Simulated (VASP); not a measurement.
# GaN: G0W0 quasiparticle levels with PBE

GaN:

```
Ga N
1.0
     0.00000    2.10852    2.10852
     2.10852    0.00000    2.10852
     2.10852    2.10852    0.00000
Ga N
1 1
Direct
  0.50000 0.50000 0.50000
  0.00000 0.00000 0.00000
```

```yaml
Program: VASP 6.6.1
Task: G0W0 quasiparticle levels
Functional: PBE
Potentials_or_basis: VASP PAW PBE potentials, release 64 (Ga_d_GW, N_GW)
Cutoff: 500 eV
k_mesh: 4 × 4 × 4
Occupations: gaussian, width 0.01 eV
Spin: no spin polarisation
Dipole_correction: no
GW_scheme: G0W0
GW_iterations: 1
Cutoff_of_the_response_function: 100
Frequency_points: 48
Empty_bands: 30
Further_INCAR_settings: ALGO = EVGW0; EDIFF = 1e-08; NBANDS = 39
```

```yaml
Band_gap_on_the_k_mesh_mean-field_level: 0.72 eV, indirect (least direct gap 2.80 eV)
Quasiparticle_gap: 1.61 eV
Least_direct_quasiparticle_gap: 3.77 eV
```

Mean-field levels at points of the mesh, in eV from the valence-band top:
| k point | band 7 | band 8 | band 9 | band 10 | band 11 | band 12 |
| --- | --- | --- | --- | --- | --- | --- |
| (0.00, 0.00, 0.00) | -0.34 | -0.34 | -0.34 | 2.46 | 14.75 | 14.75 |
| (0.50, 0.00, 0.00) | -8.19 | 0.00 | 0.00 | 4.84 | 9.22 | 9.22 |
| (0.50, 0.50, 0.00) | -7.05 | -2.91 | -2.91 | 0.72 | 7.91 | 12.17 |

Wall time 25 s on 1 thread of Intel(R) Xeon(R) Platinum 8488C (Sapphire Rapids), with other jobs on the host, peak memory 0.18 GiB.

Caveat: the k points lie up to 0.65 Å⁻¹ apart; screening cutoff and mesh are small and nothing is extrapolated, so the quasiparticle values aren't converged. A k mesh can miss the band edges.

Checking the settings:

There is a warning in the output of the VASP run above:

```
Automatic setting of frequency mesh for GW failed. Frequency mesh
properly not suitable for determining QP energies. Consider
increasing number of kpoints.
```

The frequency grid, with NOMEGA = 48 and OMEGAMAX left to VASP, is too coarse for a Kohn–Sham gap of 0.72 eV. The warning speaks of k-points, but it appears when OMEGAMAX/NOMEGA is more than about half the Kohn–Sham gap, and a denser frequency grid ends it on the same k mesh.

The run was repeated with these lines in the INCAR, and nothing else changed:

```
NOMEGA = 96
OMEGAMAX = 30
```

The warning no longer appears. A third run, with NOMEGA = 192, tests whether that is enough.

|  | first run | second run | third run |
| --- | --- | --- | --- |
| quasiparticle gap (eV) | 1.61 | 1.63 | 1.60 |
| least direct quasiparticle gap (eV) | 3.77 | 3.76 | 3.74 |

Here the coarse grid did little harm: the three values of the gap lie within 0.03 eV, and those of the direct gap within 0.03 eV. That could only be known by checking. The k mesh, the bands and the response cutoff are unchanged, so this says nothing about their convergence.

All runs used VASP 6.6.1, the later ones in a build with local bug fixes that don't change this comparison. The second took 22 s on one core of an Intel Xeon 6975P-C, on a shared host.

Launch command:

```sh
cat potpaw_PBE.64/Ga_d_GW/POTCAR potpaw_PBE.64/N_GW/POTCAR > POTCAR
cp INCAR.step1 INCAR
mpirun -np 1 vasp_std > vasp.out
cp INCAR.step2 INCAR
mpirun -np 1 vasp_std > vasp.out
cp INCAR.step3 INCAR
mpirun -np 1 vasp_std > vasp.out
```
